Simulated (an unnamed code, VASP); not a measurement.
# PtSe2 in two plane-wave programs, part 2 of 2

One calculation is typed for both programs; each brings its own data sets. How far apart do they land? The cell is taken from a series of runs on this material, whose earlier steps may have relaxed, scaled, displaced or heated it; both programs get it as it stands.

VASP 6.6.1 and the unnamed code.

So far: The starting structure; VASP: zone-centre phonons, PBE, pair 1.

### Step 3. The unnamed code: zone-centre phonons, PBE, pair 1

Level of this step: the unnamed code beside VASP: Kohn-Sham DFT, plane waves, PBE (unnamed code).

The unnamed code runs on its PAW soft_1 files.

The same cell, functional and mesh now go to the unnamed code, which takes its cutoff from its data sets.

Input file input.yaml:

```yaml
crystal:
  lattice:
    - [3.7481554773, 0.0, 0.0]
    - [-1.8740777386, 3.213537882, 0.0]
    - [0.0, 0.0, 29.9272]
  atoms:
    - { symbol: Pt, position: [0.0, 0.0, 0.3341441899] }
    - { symbol: Se, position: [0.3344117915, 0.668823583, 0.3781995249] }
    - { symbol: Se, position: [0.6655882085, 0.331176417, 0.2900888549] }
  periodic: [true, true, false]
kpoints:
  mp_grid: { grid: [9, 9, 1] }
hamiltonian:
  xc: pbe
  pseudopotentials: { kind: paw, paw: { folder: soft_1 } }
scf:
  occupations: { method: fixed }
output:
  eigenvalues: true
phonons:
  method: dfpt
```

On the command line:

```console
$ dft run input.yaml --threads 4 --pin off --max-ram 16384MiB --backend cpu --events-out ev --progress --plain --runs-dir out
```

Numbers of over 12 decimals in the logs are rounded to 6 here.

Output:

```text
Warning: crystal.symmetry: narrowed to the stabiliser of the run's FFT grids — unitary ops 4 → 2. A phonons.method: dfpt run fills in the rows of the dynamical matrix that it does not solve by its symmetry operations, which is exact only for operations that map its FFT grids onto themselves: filled in by any other, the frequencies could depend on the order in which like atoms are typed, or, by more than the grids' own error, on where the crystal sits among the grids' points. Excluded: 2 operations. The run can therefore solve more perturbations, solve them on more k-points, or both, and cost more. [rest of the remark cut]
Engine: dft, aarch64-unknown-linux-gnu
Pseudopotentials: kind: paw
Pseudopotential: Pt, paw, valence charge 18, recommended cutoff 420 eV (normal), soft_1/Pt.paw
Pseudopotential: Se, paw, valence charge 16, recommended cutoff 420 eV (normal), soft_1/Se.paw
Functional definition: PBE
  parameter kappa = 0.804
  parameter beta = 0.066725
  exchange = pbe_x(kappa = kappa, mu = beta*pi^2/3)
  correlation = pbe_c(beta = beta)
Crystal: 3 atoms, lattice volume = 360.468 Å³
Basis set: ecut = 420 eV, 7097 PW (Γ), exchange–correlation on 54×54×432 points (8 copies of the dense FFT grid, shifted against one another)
Bands: 30, of which v1, the nominal top of the filled ones, is band 25 counted from 1 (24 counted from 0)
Symmetry: 4 space group operations
k-points: 25 of 81 (irreducible under 2 space group operations, time reversal used)
Non-local potential: Pt, projectors of the file, l = 0: 3, l = 1: 2, l = 2: 2, l = 3: 1
Non-local potential: Se, projectors of the file, l = 0: 2, l = 1: 2, l = 2: 3, l = 3: 1
PAW form: soft (Blöchl's): semilocal exchange-correlation on the pseudo side does not see the compensation charge
PAW one-centre angular grid: Pt, 590 points (default); XC on 64 Gauss nodes
PAW one-centre angular grid: Se, 590 points (default); XC on 64 Gauss nodes
Initial density: superposition of atomic densities (neutral atoms: chi_scale 0, normalization atom)
Initial wavefunctions: pseudopotential atomic-orbital guess
Functional: x = pbe(κ = 0.804, μ = 0.219515), c = pbe(β = 0.066725)
SCF iter   1: F=—  HF=-23464.882404 eV  |F-HF|=—  |Δ(HF+E_count)|=         —  Δρ=3.37e-2  dr2=4.51e0  ethr=3.10e-3  ⟨swp⟩=6.2  Hψ=3132  notcnv=0  defer=74
preconditioner: auto → Resta (q_TF=auto, 1.963 Å⁻¹)  ε∞=2.0  [insulator: Δε(μ)=1.592 eV  Ē_g=9.276 eV  n_scr=32 (ndim 8)  ℏωp=9.2 eV  f_vac=0.787  ε∞_Penn≈2.0  vacuum switching on, ρ_ref=6.2e-3 e/Å³]
SCF iter   2: F=—  HF=-23464.719038 eV  |F-HF|=—  |Δ(HF+E_count)|=   1.63e-1  Δρ=2.14e-2  dr2=3.39e0  ethr=3.10e-3  ⟨swp⟩=4.1  Hψ=2011  notcnv=0  defer=75
SCF iter   3: F=—  HF=-23464.084280 eV  |F-HF|=—  |Δ(HF+E_count)|=   6.35e-1  Δρ=8.11e-3  dr2=9.44e-2  ethr=3.10e-3  ⟨swp⟩=3.0  Hψ=1505  notcnv=0  defer=75
SCF iter   4: F=—  HF=-23464.068394 eV  |F-HF|=—  |Δ(HF+E_count)|=   1.59e-2  Δρ=7.35e-4  dr2=1.15e-3  ethr=1.89e-4  ⟨swp⟩=3.2  Hψ=1452  notcnv=0  defer=75
SCF iter   5: F=—  HF=-23464.068199 eV  |F-HF|=—  |Δ(HF+E_count)|=   1.95e-4  Δρ=2.29e-4  dr2=1.41e-4  ethr=2.29e-6  ⟨swp⟩=3.9  Hψ=1853  notcnv=0  defer=75
SCF iter   6: F=—  HF=-23464.068267 eV  |F-HF|=—  |Δ(HF+E_count)|=   6.81e-5  Δρ=6.30e-5  dr2=1.80e-5  ethr=2.82e-7  ⟨swp⟩=4.0  Hψ=1648  notcnv=0  defer=75
SCF iter   7: F=—  HF=-23464.068270 eV  |F-HF|=—  |Δ(HF+E_count)|=   2.46e-6  Δρ=1.79e-5  dr2=1.40e-6  ethr=3.59e-8  ⟨swp⟩=2.5  Hψ=1325  notcnv=0  defer=74
SCF iter   8: F=—  HF=-23464.068372 eV  |F-HF|=—  |Δ(HF+E_count)|=   1.02e-4  Δρ=5.96e-6  dr2=9.15e-8  ethr=2.79e-9  ⟨swp⟩=3.9  Hψ=1853  notcnv=0  defer=74
SCF iter   9: F=—  HF=-23464.068372 eV  |F-HF|=—  |Δ(HF+E_count)|=   8.91e-8  Δρ=1.95e-6  dr2=1.79e-8  ethr=1.83e-10  ⟨swp⟩=3.8  Hψ=1734  notcnv=0  defer=74
SCF iter  10: F=—  HF=-23464.068372 eV  |F-HF|=—  |Δ(HF+E_count)|=   3.50e-9  Δρ=1.92e-7  dr2=2.24e-10  ethr=3.58e-11  ⟨swp⟩=2.9  Hψ=1245  notcnv=0  defer=74
SCF iter  11: F=-23464.068372 eV  HF=-23464.068372 eV  |F-HF|=5.82e-11  |Δ(HF+E_count)|=  5.02e-10  Δρ=7.15e-8  dr2=2.71e-11  ethr=1.00e-12  ⟨swp⟩=27.0  Hψ=7455  notcnv=0
SCF 1 converged in 11 iterations: F = -23464.068372 eV  dr2 = 2.71e-11
  greatest PAW one-centre occupation: 1.000 electrons in one spin orbital (limit 2), on the Pt atom at site 0 (counted from 0), in its partial waves of l = 0
DFPT response loops at Γ: preconditioner auto → none (the input reference at scf.mixing.eps_inf says where Resta's filter doesn't serve); β = 0.50; Broyden in place of MSR1
SCF converged after 11 iterations
Free energy (F): -23464.068372 eV
Harris-Foulkes:  -23464.068372 eV  (|F-HF|=5.82e-11)
Internal energy: -23464.068372 eV  (E = F + TS)
E sigma→0 (E₀):  -23464.068372 eV
Fermi energy:    -5.654977 eV
--- Per-component energies (eV) ---
  E_band       = -1846.643376
  E_kinetic    = 815.804965
  E_local      = -122669.557226  (includes V_loc(G=0)·N_el)
  E_nonlocal   = -504.466152
  E_hartree    = 60828.919428
  E_xc         = -401.844859
  E_vxc        = -451.192486  (∫ρ·V_xc dr)
  E_paw        = -13744.481268  (= ΣΔE_a)
  E_vpaw       = -695.071878  (= ΣTr[D̂ρ^β])
  E_aug_tail   = 0.000373  (compensation charges beyond the density's cutoff)
  E_ewald      = 52211.556366
  E_smearing   = -0.000000  (= −TS)
  E_closure    = 0.000000  (closes the sum)
  Σ components = -23464.068372   (vs F -23464.068372, Δ=0.00e0)
--- Band table (eV; the first three rows and the last of 25) ---
  k-point 0: bands = [... 21 lower, -6.9363, -6.3006, -5.7255, -5.6550, -2.7452, -2.7429, -1.1832 (-1.1833°), -0.4461, ... 1 higher]
  k-point 1: bands = [... 21 lower, -7.3266, -6.0774, -5.7553, -5.7289, -3.5083, -2.9282, -0.7474 (-0.7476°), -0.2419, ... 1 higher]
  k-point 2: bands = [... 21 lower, -7.8118, -6.0919, -5.9505, -5.8548, -4.3137, -3.1422, -0.0361 (-0.0365°), 0.1082, ... 1 higher]
  k-point 24: bands = [... 21 lower, -7.8798, -7.2718, -6.9684, -5.9577, -4.1479, -3.5384, 0.4223 (0.4224°), 0.9505, ... 1 higher]
  ° read free of the cell's end (the report's vacuum.weakly_bound_levels)
--- Phonons (Γ-DFPT): 9 representative perturbations + reference, on 25 of 81 k-points (Σ response iterations 40) ---
  ASR residual: 2.733e-4 → 0.000e0 eV/Å²; symmetrization residual: 1.348e-5 eV/Å²
  The last average, over the group as it would stand without the narrowing to the FFT grids, took up to 4.982e-6 eV/Å² of the zone centre's force constants
  ASR residual per site (eV/Å²): 2.73e-4 9.15e-5 9.39e-5
  Γ frequencies (cm⁻¹): 0.00 0.00 0.00 170.15 171.36 197.90 215.53 217.42 223.00
  non-analytic LO–TO correction: not included (Born effective charges unavailable; polar crystals: no LO–TO splitting at Γ)
```

Elapsed: 74 s, on 4 threads of Arm Neoverse V2, shared host; peak memory 1.4 GiB.

In the SCF lines HF is the Harris–Foulkes energy and dr2 the Hartree energy of the density residual, in eV; the loop may stop once dr2 is under the threshold and the program's other checks hold. Hψ counts applications of the Hamiltonian.

### Step 4. Comparison

Known differences besides the potentials themselves: fixed occupations in the unnamed code, narrow Gaussian smearing in VASP; the unnamed code cuts the interaction across the vacuum, VASP repeats the sheet with a dipole correction (LDIPOL); the data sets hold 50 valence electrons in the unnamed code (on its PAW soft_1 files) and 22 in VASP; the cutoff is 420 eV in the unnamed code and 500 eV in VASP. Total energies have different zeros and are not compared.

Both answers:

```csv
quantity,unnamed code,VASP,difference
optical mode 1 (cm⁻¹),170.2,170.2,-0.04 %
optical mode 2 (cm⁻¹),171.4,171.4,-0.01 %
optical mode 3 (cm⁻¹),197.9,198.6,-0.35 %
optical mode 4 (cm⁻¹),215.5,215.9,-0.19 %
optical mode 5 (cm⁻¹),217.4,217.9,-0.21 %
optical mode 6 (cm⁻¹),223.0,224.5,-0.67 %
```

Modes are paired by rising frequency, not by their patterns, so a pair may set unlike modes beside each other; they are those without the splitting of longitudinal modes. Where the cell holds vacuum, a pressure given here is an average over it and none of the material.

### Step 5. VASP: zone-centre phonons, PBE, pair 2

Second derivatives magnify differences that forces hide, and they need a tight electronic threshold.

Input file INCAR:

```
SYSTEM = PtSe2
PREC = Accurate
ENCUT = 500
EDIFF = 1E-08
NELM = 120
ISMEAR = 0
SIGMA = 0.01
LREAL = .FALSE.
ALGO = Normal
GGA = PE
NBANDS = 17
LASPH = .TRUE.
LORBIT = 11
LWAVE = .FALSE.
LCHARG = .FALSE.
ISIF = 2
LDIPOL = .TRUE.
IDIPOL = 3
DIPOL = 0.5 0.5 0.334
LVHAR = .TRUE.
IBRION = 8
GGA_COMPAT = .FALSE.
EFERMI = MIDGAP
NELMDL = -8
KPAR = 2
```

Input file POSCAR:

```
PtSe2
1.0
    3.7481554773      0.0000000000      0.0000000000
   -1.8740777386      3.2459978606      0.0000000000
    0.0000000000      0.0000000000     29.9272000000
Pt Se
1 2
Direct
    0.0000000000      0.0000000000      0.3341441899
    0.3333333333      0.6666666667      0.3778510869
    0.6666666667      0.3333333333      0.2904372929
```

Input file KPOINTS:

```
Automatic mesh
0
Gamma
9 9 1
0 0 0
```

Potentials, in the order of the species: Pt and Se (PBE family, release 64).

On the command line:

```console
$ mpirun -np 2 vasp_std
```

Output:

```text
[... set-up lines as in an earlier step ...]
 entering main loop
       N       E                     dE             d eps       ncg     rms          rms(c)
DAV:   1     0.172911107324E+03    0.17291E+03   -0.66633E+03   408   0.874E+02
DAV:   2     0.526637131329E+01   -0.16764E+03   -0.16009E+03   680   0.157E+02
DAV:   3    -0.148184957960E+02   -0.20085E+02   -0.19690E+02   503   0.686E+01
DAV:   4    -0.151438471041E+02   -0.32535E+00   -0.32462E+00   547   0.105E+01
[...]
DAV:  30    -0.142961830371E+02   -0.10800E-06   -0.12311E-09   395   0.156E-04    0.123E-04
DAV:  31    -0.142961830600E+02   -0.22841E-07    0.42606E-10   432   0.952E-05    0.208E-05
DAV:  32    -0.142961830636E+02   -0.36559E-08    0.80935E-10   416   0.301E-05
   1 F= -.14296183E+02 E0= -.14296183E+02  d E =0.000000E+00
 Linear response reoptimize wavefunctions to high precision
DAV:   1    -0.142961830690E+02   -0.53667E-08    0.81137E-10   355   0.218E-05
DAV:   2    -0.142961830688E+02    0.18917E-09    0.84981E-10   446   0.527E-06
[...]
RMM:  12    -0.753432907866E-01   -0.12470E-07    0.34758E-09  2503   0.177E-05    0.252E-06
RMM:  13    -0.753433030362E-01   -0.12250E-07   -0.82476E-10  2488   0.175E-05    0.475E-07
RMM:  14    -0.753433029985E-01    0.37784E-10    0.16272E-08  1997   0.139E-05    0.258E-07
 first order change of Fermi-energy   0.33220E+00
 force on displaced ion       2 direction 1 :  -7.893  -0.001  -0.000
 Linear response progress:
  Degree of freedom:   4/  4
       N       E                     dE             d eps       ncg     rms          rms(c)
RMM:   1    -0.120296427317E+00   -0.12030E+00    0.21444E-02  1080   0.154E+00
RMM:   2    -0.110489748636E+00    0.98067E-02   -0.44082E-03   715   0.392E-01    0.240E-01
RMM:   3    -0.108746107532E+00    0.17436E-02   -0.14289E-02   743   0.430E-01    0.225E-01
RMM:   4    -0.106438151341E+00    0.23080E-02   -0.17910E-03   710   0.175E-01    0.843E-02
[...]
RMM:  22    -0.106783463528E+00   -0.61105E-07   -0.10732E-08   683   0.181E-05    0.547E-07
RMM:  23    -0.106783509443E+00   -0.45915E-07   -0.10857E-08   680   0.174E-05    0.286E-07
RMM:  24    -0.106783527780E+00   -0.18338E-07   -0.13616E-08   595   0.168E-05    0.886E-08
 first order change of Fermi-energy   0.32097E+00
 force on displaced ion       2 direction 3 :   0.000   0.000  -9.804
 Linear response finished
```

From OUTCAR (step 5):

```text
  Total       -0.0227970     -0.0227970     -0.0174412     -0.0000000     -0.0000000     -0.0000000
  in kB       -0.1003129     -0.1003129     -0.0767459     -0.0000000     -0.0000000     -0.0000000
  external PRESSURE =      -0.0924572 kB  Pullay stress =       0.0000000 kB

 POSITION                                       TOTAL-FORCE (eV/Angst)
 -----------------------------------------------------------------------------------
      0.00000      0.00000     10.00000         0.000000      0.000000      0.000000
     -0.00000      2.16400     11.30803        -0.000000     -0.000000     -0.001308
      1.87408      1.08200      8.69197         0.000000      0.000000      0.001308
 -----------------------------------------------------------------------------------
    total drift:                               -0.000000     -0.000000     -0.000015

[... 2 further parts left out ...]
```

### Step 6. The unnamed code: zone-centre phonons, PBE, pair 2

The same cell, functional and mesh now go to the unnamed code, which takes its cutoff from its data sets.

The cell is taken from a series of runs on this material, whose earlier steps may have relaxed, scaled, displaced or heated it; both programs get it as it stands.

input.yaml, the sections that differ from step 3:

```yaml
crystal:
  lattice:
    - [3.7481554773, 0.0, 0.0]
    - [-1.8740777386, 3.2459978606, 0.0]
    - [0.0, 0.0, 29.9272]
  atoms:
    - { symbol: Pt, position: [0.0, 0.0, 0.3341441899] }
    - { symbol: Se, position: [0.3333333333, 0.6666666667, 0.3778510869] }
    - { symbol: Se, position: [0.6666666667, 0.3333333333, 0.2904372929] }
  periodic: [true, true, false]
# kpoints, hamiltonian, scf, output, phonons: as in step 3
```

On the command line:

```console
$ dft run input.yaml --threads 4 --pin off --max-ram 16384MiB --backend cpu --events-out ev --progress --plain --runs-dir out
```

Output:

```text
[...]
Crystal: 3 atoms, lattice volume = 364.109 Å³
Basis set: ecut = 420 eV, 7133 PW (Γ), exchange–correlation on 54×54×432 points (8 copies of the dense FFT grid, shifted against one another)
Bands: 30, of which v1, the nominal top of the filled ones, is band 25 counted from 1 (24 counted from 0)
Symmetry: 12 space group operations
[...]
k-point 24: bands = [... 21 lower, -7.8710, -7.2803, -6.9776, -5.9585, -4.1527, -3.5506, 0.3507 (0.3507°), 0.9386, ... 1 higher]
  ° read free of the cell's end (the report's vacuum.weakly_bound_levels)
[...]
ASR residual: 2.032e-4 → 0.000e0 eV/Å²; symmetrization residual: 5.675e-5 eV/Å²
[...]
ASR residual per site (eV/Å²): 2.03e-4 5.77e-5 5.96e-5
  Γ frequencies (cm⁻¹): 0.00 0.00 0.00 170.20 170.20 196.77 214.00 214.00 222.40
[...]
[key lines of the parts left out:]
SCF converged after 11 iterations
Free energy (F): -23464.071143 eV
Fermi energy:    -5.730685 eV
```

The job ended after 53 s (4 threads of Arm Neoverse V2, shared host; peak memory 1.4 GiB).

### Step 7. Differences

What differs besides the data sets and the points named for the pairs above, as far as they apply: the data sets hold 50 valence electrons in the unnamed code (on its PAW soft_1 files) and 22 in VASP. Total energies have different zeros and are not compared.

The two programs side by side:

```csv
quantity,unnamed code,VASP,difference
optical mode 1 to 2 (cm⁻¹),170.2,170.2,+0.00 %
optical mode 3 (cm⁻¹),196.8,197.3,-0.26 %
optical mode 4 to 5 (cm⁻¹),214.0,214.4,-0.17 %
optical mode 6 (cm⁻¹),222.4,223.7,-0.60 %
```

Modes are paired by rising frequency, not by their patterns, so a pair may set unlike modes beside each other; they are those without the splitting of longitudinal modes. Where the cell holds vacuum, a pressure given here is an average over it and none of the material.

### Step 8. Outcome

| Property | Result |
| --- | --- |
| r.m.s. difference of the optical zone-centre modes, each program's sorted by frequency (zone-centre phonons, PBE, pair 1) | 0.73 cm⁻¹ |
| difference in optical mode 6 (zone-centre phonons, PBE, pair 1) | -0.7 % |
| r.m.s. difference of the optical zone-centre modes, each program's sorted by frequency (zone-centre phonons, PBE, pair 2) | 0.62 cm⁻¹ |
| difference in optical mode 6 (zone-centre phonons, PBE, pair 2) | -0.6 % |

What this shows: The r.m.s. difference of the optical zone-centre modes, each program's sorted by frequency is 0.73 cm⁻¹ (zone-centre phonons, PBE, pair 1). The data sets hold unlike numbers of valence electrons (50 in the unnamed code and 22 in VASP), so part of the differences may come from the potentials. Among the rows given in per cent, the largest difference of the zone-centre phonons, PBE, pair 1 pair is in optical mode 6, -0.7 %. Among the rows given in per cent, the largest difference of the zone-centre phonons, PBE, pair 2 pair is in optical mode 6, -0.6 %. Such differences can come from data sets, numerical settings and the points named under the comparisons, not from the functional's error against experiment.

### A check: the dipole correction in a response run

The input of VASP's phonon run in step 5 combines linear response (IBRION = 8) with the dipole correction (LDIPOL). VASP doesn't warn of that, but in this version the combination can spoil the modes that move atoms along the normal.

The rerun leaves the dipole correction out. Changes to INCAR:

```diff
-LDIPOL = .TRUE.
-IDIPOL = 3
-DIPOL = 0.5 0.5 0.334
-LVHAR = .TRUE.
```

VASP rounds the bands to 20 for these ranks. Before and after:

| run | LDIPOL |
| --- | --- |
| first run | on |
| rerun | off |
| finite displacements | on |

The modes in cm⁻¹, with imaginary ones negative and each column sorted, so that a row need not be the same vibration throughout:

| no. | first run | rerun | finite displacements | unnamed code, unchanged |
| --- | --- | --- | --- | --- |
| 1 | -4.3 | 0.0 | 0.0 | 0.0 |
| 2 | 0.0 | 0.0 | 0.0 | 0.0 |
| 3 | 0.0 | 0.0 | 0.0 | 0.0 |
| 4 | 170.2 | 170.2 | 170.2 | 170.2 |
| 5 | 170.2 | 170.2 | 170.2 | 170.2 |
| 6 | 197.3 | 197.0 | 197.0 | 196.8 |
| 7 | 214.4 | 214.4 | 214.4 | 214.0 |
| 8 | 214.4 | 214.4 | 214.4 | 214.0 |
| 9 | 223.7 | 222.8 | 222.9 | 222.4 |

Finite displacements (IBRION = 6) are an independent check, and do work with the dipole correction. Row by row, the rerun and that check differ by at most 0.1 cm⁻¹. The first run was on 2 MPI ranks of Intel Xeon Platinum 8259CL at 2.50GHz (Skylake/Cascade Lake), shared host. The new runs used another build of VASP 6.6.1, on 8 MPI ranks of AMD EPYC (Zen 3) in a virtual machine, shared host.

Other runs of this study shared this setting, and were rerun too (modes are numbered from the lowest):

| run | quantity | first | rerun |
| --- | --- | --- | --- |
| PBE phonon run | mode 1 (cm⁻¹) | -4.5 | 0.0 |
|  | mode 9 (cm⁻¹) | 224.5 | 223.6 |

Row by row, the first run and the rerun differ by at most 4.3 cm⁻¹. Row by row, the rerun and the unnamed code differ by at most 0.5 cm⁻¹. The other numbers above are still those of the first settings.

[Lines on the potential files, build, host, timing and source positions are cut from VASP's logs without a mark.]

[Logs are printed without paths, hosts, clocks, repeated set-up lines and the standing remarks that a program may print on its own settings, such as how far it seeks lower states.]

[Hosts, paths, dates, database ids (printed as entryN), source tags and the programs' standing remarks are cut or masked in the printed files.]

[VASP runs that did not converge can be left out without a line of their own.]
